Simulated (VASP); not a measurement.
Crystal: Ce.

```
Ce
1.0
     0.00000    2.33904    2.33904
     2.33904    0.00000    2.33904
     2.33904    2.33904    0.00000
Ce
1
Direct
  0.00000 0.00000 0.00000
```

Program: VASP 6.6.1. Alike in all runs: task single point; level r2SCAN; potentials or basis VASP PAW PBE potentials, release 64 (Ce); no spin polarisation; cell as given; cutoff (eV) 520.

Problem. Order these runs on this cell by their pressure, lowest first.
A. k mesh 4 × 4 × 4; smearing fermi-dirac 0.1 eV
B. k mesh 12 × 12 × 12; smearing fermi-dirac 0.3 eV
C. k mesh 12 × 12 × 12; smearing fermi-dirac 0.6 eV
D. k mesh 12 × 12 × 12; smearing fermi-dirac 0.2 eV

Solution. A (-0.7 GPa), D (1.1 GPa), B (3.3 GPa), C (9.8 GPa).

Caveats: some runs use coarse meshes; the PAW data sets were made with another functional, which shifts forces and pressure a little.

Cost: 4 timed runs behind this (r2SCAN single point) took 33 s to 4 min of wall time each, on one MPI rank of Intel Xeon Platinum 8259CL (Skylake/Cascade Lake). Launch command: `mpirun -np 1 vasp_std > vasp.out`. The hosts were shared with other jobs, which can slow a run.

Refining the calculation:

There is a warning in the output of one of the VASP runs behind these results (Ce, r2SCAN, 12×12×12 mesh):

```
Your highest band is occupied at some k-points! Unless you are
performing a calculation for an insulator or semiconductor, without
unoccupied bands, you have included TOO FEW BANDS!! Please increase
the parameter NBANDS in file INCAR to ensure that the highest band
is unoccupied at all k-points. It is always recommended to include
a few unoccupied bands to accelerate the convergence of
molecular-dynamics runs (even for insulators or semiconductors),
since the presence of unoccupied bands improves wavefunction
prediction and helps to suppress 'band-crossings'.
```

With 12 bands the highest one wasn't always empty. A run without an empty band can't tell whether further states should be occupied, and if they should, its results are off.

The run was repeated with this line in the INCAR, and nothing else changed:

```
NBANDS = 18
```

The warning no longer appears.

|  | first run | second run |
| --- | --- | --- |
| energy per atom, σ → 0 (eV) | -30.9440 | -30.9186 |
| pressure (GPa) | 9.81 | 10.52 |

With the change the energy per atom rises by 0.0254 eV and the pressure rises by 0.71 GPa. As far as this setting goes, the second run's values are the better ones. The other settings and the input cell are as before, and weren't tested.

Both runs used VASP 6.6.1, the later one in a build with local bug fixes that don't change this comparison. The second took 79 s on one core of an Intel Xeon 6975P-C, on a shared host.
